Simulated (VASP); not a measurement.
# ZnSnN2 (P-4m2) in VASP: notebook

Runs on ZnSnN2. Level: PBE. Tasks: single point.

All numbers are computed with VASP 6.6.1; they aren't measurements. Logs are shortened: lines on timing, memory, paths and dates and some standing lists are left out, and cuts for length are marked.

### Step 1. The structure

Symmetry: P-4m2, No. 115, tetragonal system. The conventional cell has a = 3.415 Å, b = 3.415 Å, c = 4.771 Å, α = 90.00°, β = 90.00°, γ = 90.00°. Around Zn (site symmetry -4m2) lie 4 N at 2.07 Å. Sn (site symmetry -4m2) has 4 N at 2.10 Å as nearest neighbours. Around N (site symmetry 2mm) lie 2 Zn at 2.07 Å and 2 Sn at 2.10 Å. Around N (site symmetry 2mm) lie 2 Zn at 2.07 Å and 2 Sn at 2.10 Å.

The cell was built by a generator and needn't be a form met in nature.

### Step 2. Single point, PBE

Contents of INCAR:

```
SYSTEM = ZnSnN2
ALGO = Fast ; EDIFF = 1E-5
ENCUT = 520 ; GGA = PE
ISIF = 2 ; ISMEAR = 0
LASPH = .TRUE. ; LCHARG = .FALSE.
LREAL = Auto ; LWAVE = .FALSE.
NELM = 80 ; PREC = Normal
SIGMA = 0.15
```

Contents of KPOINTS:

```
k-points
0
G
  4 7 5
  0 0 0
```

Contents of POSCAR:

```
ZnSnN2
1.0
    6.8304800000      0.0000000000      0.0000000000
    0.0000000000      3.4152400000      0.0000000000
    0.0000000000      0.0000000000      4.7705500000
Zn Sn N
2 2 4
Direct
    0.0000000000      0.0000000000      0.0000000000
    0.5000000000      0.0000000000      0.0000000000
    0.2500000000      0.5000000000      0.5000000000
    0.7500000000      0.5000000000      0.5000000000
    0.0000000000      0.5000000000      0.2446300000
    0.5000000000      0.5000000000      0.2446300000
    0.2500000000      0.0000000000      0.7553700000
    0.7500000000      0.0000000000      0.7553700000
```

Potentials or basis: VASP PAW PBE potentials, release 64 (Zn, Sn_d, N).

Started as:

```
> cat potpaw_PBE.64/Zn/POTCAR potpaw_PBE.64/Sn_d/POTCAR potpaw_PBE.64/N/POTCAR > POTCAR
> mpirun -np 1 vasp_std > vasp.out
```

OUTCAR:

```text
SYSTEM = ZnSnN2
   EDIFF = 1E-5
   ENCUT = 520
   GGA = PE
   ISIF = 2
   ISMEAR = 0
   LASPH = .TRUE.
   LREAL = Auto
   NELM = 80
   PREC = Normal

 ion  position               nearest neighbor table
   1  0.000  0.000  0.000-   5 2.07   7 2.07   8 2.07   5 2.07   3 3.39   3 3.39   4 3.39   3 3.39
                             4 3.39   4 3.39   3 3.39   4 3.39
   2  0.500  0.000  0.000-   6 2.07   7 2.07   8 2.07   6 2.07   3 3.39   3 3.39   4 3.39   3 3.39
                             4 3.39   4 3.39   3 3.39   4 3.39
   3  0.250  0.500  0.500-   5 2.10   6 2.10   7 2.10   7 2.10   1 3.39   1 3.39   2 3.39   1 3.39
                             2 3.39   2 3.39   1 3.39   2 3.39   4 3.42   4 3.42
   4  0.750  0.500  0.500-   5 2.10   6 2.10   8 2.10   8 2.10   1 3.39   1 3.39   2 3.39   1 3.39
                             2 3.39   2 3.39   1 3.39   2 3.39   3 3.42   3 3.42
   5  0.000  0.500  0.245-   1 2.07   1 2.07   4 2.10   3 2.10
   6  0.500  0.500  0.245-   2 2.07   2 2.07   4 2.10   3 2.10
   7  0.250  0.000  0.755-   1 2.07   2 2.07   3 2.10   3 2.10
   8  0.750  0.000  0.755-   1 2.07   2 2.07   4 2.10   4 2.10

  LATTYP: Found a simple orthorhombic cell.
 ALAT       =     3.4152400000
 B/A-ratio  =     1.3968418032
 C/A-ratio  =     2.0000000000

  Lattice vectors:

 A1 = (   0.0000000000,   3.4152400000,   0.0000000000)
 A2 = (   0.0000000000,   0.0000000000,   4.7705500000)
 A3 = (   6.8304800000,   0.0000000000,   0.0000000000)

Analysis of symmetry for initial positions (statically):
=====================================================================
 Subroutine PRICEL returns following result:

  LATTYP: Found a simple tetragonal cell.
 ALAT       =     3.4152400000
 C/A-ratio  =     1.3968418032

  Lattice vectors:

 A1 = (   3.4152400000,   0.0000000000,   0.0000000000)
 A2 = (   0.0000000000,   3.4152400000,   0.0000000000)
 A3 = (   0.0000000000,   0.0000000000,   4.7705500000)

   2 primitive cells build up your supercell.

 Routine SETGRP: Setting up the symmetry group for a
 simple orthorhombic supercell.

 Subroutine GETGRP returns: Found  4 space group operations
 (whereof  4 operations were pure point group operations)
 out of a pool of  8 trial point group operations.

The static configuration has the point symmetry C_2v.

Analysis of symmetry for dynamics (positions and initial velocities):
=====================================================================
 Subroutine PRICEL returns following result:

  LATTYP: Found a simple tetragonal cell.
 ALAT       =     3.4152400000
 C/A-ratio  =     1.3968418032

  Lattice vectors:

 A1 = (   3.4152400000,   0.0000000000,   0.0000000000)
 A2 = (   0.0000000000,   3.4152400000,   0.0000000000)
 A3 = (   0.0000000000,   0.0000000000,   4.7705500000)

   2 primitive cells build up your supercell.

 Routine SETGRP: Setting up the symmetry group for a
 simple orthorhombic supercell.

 Subroutine GETGRP returns: Found  4 space group operations
 (whereof  4 operations were pure point group operations)
 out of a pool of  8 trial point group operations.

The dynamic configuration has the point symmetry C_2v.

 Subroutine INISYM returns: Found  4 space group operations
 (whereof  4 operations are pure point group operations),
 and found     2 'primitive' translations

----------------------------------------------------------------------------------------

                                     Primitive cell

  volume of cell :      55.6430

  direct lattice vectors                    reciprocal lattice vectors
     3.415240000  0.000000000  0.000000000     0.292805191  0.000000000  0.000000000
     0.000000000  3.415240000  0.000000000     0.000000000  0.292805191  0.000000000
     0.000000000  0.000000000  4.770550000     0.000000000  0.000000000  0.209619436

  length of vectors
     3.415240000  3.415240000  4.770550000     0.292805191  0.292805191  0.209619436

  position of ions in fractional coordinates (direct lattice)
     0.000000000  0.000000000  0.000000000
     0.500000000  0.500000000  0.500000000
     0.000000000  0.500000000  0.244630000
     0.500000000  0.000000000  0.755370000

  ion indices of the primitive-cell ions
   primitive index   ion index
                 1           1
                 2           3
                 3           5
                 4           7

----------------------------------------------------------------------------------------

 KPOINTS: k-points

Automatic generation of k-mesh.
 Grid dimensions read from file:
 generate k-points for:    4    7    5

 Generating k-lattice:

  Cartesian coordinates                     Fractional coordinates (reciprocal lattice)
     0.036600649  0.000000000  0.000000000     0.250000000  0.000000000  0.000000000
     0.000000000  0.041829313  0.000000000     0.000000000  0.142857143  0.000000000
     0.000000000  0.000000000  0.041923887     0.000000000  0.000000000  0.200000000

  Length of vectors
     0.036600649  0.041829313  0.041923887

  Shift w.r.t. Gamma in fractional coordinates (k-lattice)
     0.000000000  0.000000000  0.000000000

 Subroutine IBZKPT returns following result:
 ===========================================

 Found     36 irreducible k-points:

 Following reciprocal coordinates:
            Coordinates               Weight
  0.000000  0.000000  0.000000      1.000000
  0.250000  0.000000  0.000000      2.000000
  0.500000  0.000000  0.000000      1.000000
  0.000000  0.142857  0.000000      2.000000
  0.250000  0.142857  0.000000      4.000000
  0.500000  0.142857  0.000000      2.000000
[... 16 lines left out ...]
  0.250000  0.428571  0.200000      8.000000
  0.500000  0.428571  0.200000      4.000000
 [... further k-points ...]
   k-points           NKPTS =     36   k-points in BZ     NKDIM =     36   number of bands    NBANDS=     43
   number of dos      NEDOS =    301   number of ions     NIONS =      8
   total plane-waves  NPLWV =  22400
   dimension x,y,z NGX =    40 NGY =   20 NGZ =   28
   dimension x,y,z NGXF=    80 NGYF=   40 NGZF=   56
   ions per type =               2   2   4
   NGX,Y,Z   is equivalent  to a cutoff of   9.74,  9.74,  9.76 a.u.
   NGXF,Y,Z  is equivalent  to a cutoff of  19.47, 19.47, 19.52 a.u.
 SYSTEM =  ZnSnN2
   PREC   = normal    normal or accurate (medium, high low for compatibility)
   ISTART =      0    job   : 0-new  1-cont  2-samecut
   ICHARG =      2    charge: 1-file 2-atom 10-const
   ISPIN  =      1    spin polarized calculation?
   LNONCOLLINEAR =      F non collinear calculations
   LSORBIT =      F    spin-orbit coupling
   LASPH  =      T    aspherical Exc in radial PAW
   ENCUT  =  520.0 eV  38.22 Ry    6.18 a.u.  12.70  6.35  8.87*2*pi/ulx,y,z
   NELM   =     80;   NELMIN=  2; NELMDL= -5     # of ELM steps
   EDIFF  = 0.1E-04   stopping-criterion for ELM
   LREAL  =      T    real-space projection
   EDIFFG = 0.1E-03   stopping-criterion for IOM
   NSW    =      0    number of steps for IOM
   IBRION =     -1    ionic relax: 0-MD 1-quasi-New 2-CG
   NFREE  =      0    steps in history (QN), initial steepest desc. (CG)
   ISIF   =      2    stress and relaxation
   ISYM   =      2    0-nonsym 1-usesym 2-fastsym
   POTIM  = 0.5000    time-step for ionic-motion
   TEBEG  =    0.0;   TEEND  =   0.0 temperature during run
   PSTRESS=    0.0 pullay stress
   NELECT =      72.0000    total number of electrons
   NUPDOWN=      -1.0000    fix difference up-down
   EMIN   =  10.00;   EMAX   =-10.00  energy-range for DOS
   EFERMI =   0.00;   METHOD = LEGACY
   ISMEAR =     0;   SIGMA  =   0.15  broadening in eV -4-tet -1-fermi 0-gaus
   EFERMI_NEDOS =   21; number of points for ismear=-14 and -15
   IALGO  =     68    algorithm
   IMIX   =      4    mixing-type and parameters
     AMIX     =   0.40;   BMIX     =  1.00
     AMIX_MAG =   1.60;   BMIX_MAG =  1.00
  volume/ion in A,a.u.               =      13.91        93.87
  Fermi-wavevector in a.u.,A,eV,Ry     =   1.415920  2.675701 27.277358  2.004829
  Thomas-Fermi vector in A             =   2.537308
   LORBIT       =      0    0 simple, 1 ext, 2 COOP (PROOUT), +10 PAW based schemes
   GGA     = PE    functional components
   LHFCALC =     F    Hartree Fock is set to
   AEXX    =    0.0000 exact exchange contribution
   IVDW    =     0    specifies the selected vdW correction
   LEPSILON=     F    determine dielectric tensor
   LRPA    =     F    only Hartree local field effects (RPA)
 non-spin polarized calculation
 RMM-DIIS sequential band-by-band and
 Gauss-broadening in eV      SIGMA  =   0.15
  energy-cutoff  :      520.00
  volume of cell :      111.29
 maximum number of plane-waves:      3026
   NGX = 25   NGY = 13   NGZ = 17

 number of electron      72.0000082 magnetization

 Free energy of the ion-electron system (eV)
  ---------------------------------------------------
  ext. energy  EPLUGINS =         0.00000000
  ---------------------------------------------------
  free energy    TOTEN  =       -42.81252879 eV

  energy without entropy =      -42.80994309  energy(sigma->0) =      -42.81123594

 E-fermi :   5.1691     XC(G=0): -10.9154

 val. band max:        5.0776256388   @ k =   0.0000   0.0000   0.0000
 cond. band min:       6.1155783644   @ k =   0.2500   0.0000   0.0000
 fundamental gap:      1.0379527256
 Fermi energy:         5.1690618531

 k-point     1 :       0.0000    0.0000    0.0000
  band No.  band energies     occupation
      1     -16.0174      2.00000
      2     -15.9246      2.00000
      3     -15.8753      2.00000
      4     -15.7614      2.00000
      5     -15.7614      2.00000
      6     -15.7540      2.00000
[... 35 lines left out ...]
     42      11.0984      0.00000
     43      12.2332      0.00000

 k-point     2 :       0.2500    0.0000    0.0000
  band No.  band energies     occupation
      1     -15.9990      2.00000
      2     -15.9298      2.00000
      3     -15.8647      2.00000
      4     -15.7817      2.00000
      5     -15.7603      2.00000
      6     -15.7551      2.00000
[... 1004 lines left out ...]
 k-point    24 :       0.5000    0.4286    0.2000
  band No.  band energies     occupation
      1     -15.9171      2.00000
      2     -15.9171      2.00000
      3     -15.8656      2.00000
      4     -15.8656      2.00000
      5     -15.7323      2.00000
      6     -15.7323      2.00000
[... 35 lines left out ...]
     42      10.7520      0.00000
     43      12.4227      0.00000

 [... further k-points ...]

------------------------ aborting loop because EDIFF is reached ----------------------------------------

  FORCE on cell =-STRESS in cart. coord.  units (eV):
  Direction    XX          YY          ZZ          XY          YZ          ZX
  --------------------------------------------------------------------------------------
  -------------------------------------------------------------------------------------
  Total        0.0769029      0.0815450      0.0577629      0.0000000      0.0000000      0.0000000
  in kB        1.1071656      1.1739971      0.8316086      0.0000000      0.0000000      0.0000000
  external PRESSURE =       1.0375904 kB  Pullay stress =       0.0000000 kB

 VOLUME and BASIS-vectors are now :
 -----------------------------------------------------------------------------
  energy-cutoff  :      520.00
  volume of cell :      111.29
      direct lattice vectors                 reciprocal lattice vectors
     6.830480000  0.000000000  0.000000000     0.146402595  0.000000000  0.000000000
     0.000000000  3.415240000  0.000000000     0.000000000  0.292805191  0.000000000
     0.000000000  0.000000000  4.770550000     0.000000000  0.000000000  0.209619436

 POSITION                                       TOTAL-FORCE (eV/Angst)
 -----------------------------------------------------------------------------------
      0.00000      0.00000      0.00000        -0.000000     -0.000000      0.000107
      3.41524      0.00000      0.00000        -0.000000     -0.000000      0.000107
      1.70762      1.70762      2.38528         0.000000      0.000000      0.000392
      5.12286      1.70762      2.38528         0.000000      0.000000      0.000392
      0.00000      1.70762      1.16702         0.000000     -0.000000     -0.001399
      3.41524      1.70762      1.16702         0.000000     -0.000000     -0.001399
      1.70762      0.00000      3.60353        -0.000000      0.000000      0.000900
      5.12286      0.00000      3.60353        -0.000000      0.000000      0.000900
 -----------------------------------------------------------------------------------
    total drift:                                0.000000      0.000000     -0.000061

  FREE ENERGIE OF THE ION-ELECTRON SYSTEM (eV)
  ---------------------------------------------------
  free  energy   TOTEN  =       -42.8125287861 eV

  energy  without entropy=      -42.8099430940  energy(sigma->0) =      -42.81123594
```

Wall time 1.7 min (1 thread of Intel Xeon Platinum 8488C (Sapphire Rapids), shared host); peak memory 0.23 GiB.

Results:

```
Free energy            : -42.8125 eV
Pressure               : 0.1 GPa
Band gap on the k mesh : none (metal or under the smearing width)
```

(Continued in part 2 of 2.)

The «fundamental gap» in VASP's log is the distance between the sampled levels on either side of the Fermi energy, which even a metal has on a finite mesh.

A second look at the settings:

The output of the VASP run above holds a warning:

```
You have a (more or less) 'small supercell' and for smaller cells
it is recommended to use the reciprocal-space projection scheme!
The real-space optimization is not efficient for small cells and it
is also less accurate ...
Therefore, set LREAL=.FALSE. in the INCAR file.
```

LREAL = Auto evaluates the projectors on a real-space grid. That approximation is meant to save time in large cells, and LREAL = .FALSE. avoids its error.

The run was repeated with this line in the INCAR, and nothing else changed:

```
LREAL = .FALSE.
```

The warning no longer appears.

|  | first run | second run |
| --- | --- | --- |
| energy per atom, σ → 0 (eV) | -5.3514 | -5.3510 |
| pressure (GPa) | 0.10 | 0.13 |
| largest force on an atom (eV/Å) | 0.001 | 0.002 |

Here the changes are small in absolute terms, which could only be known by checking.

Both runs used VASP 6.6.1, the later one in a build with local bug fixes. The second took 68 s on one core of an Intel Xeon 6975P-C, on a shared host.
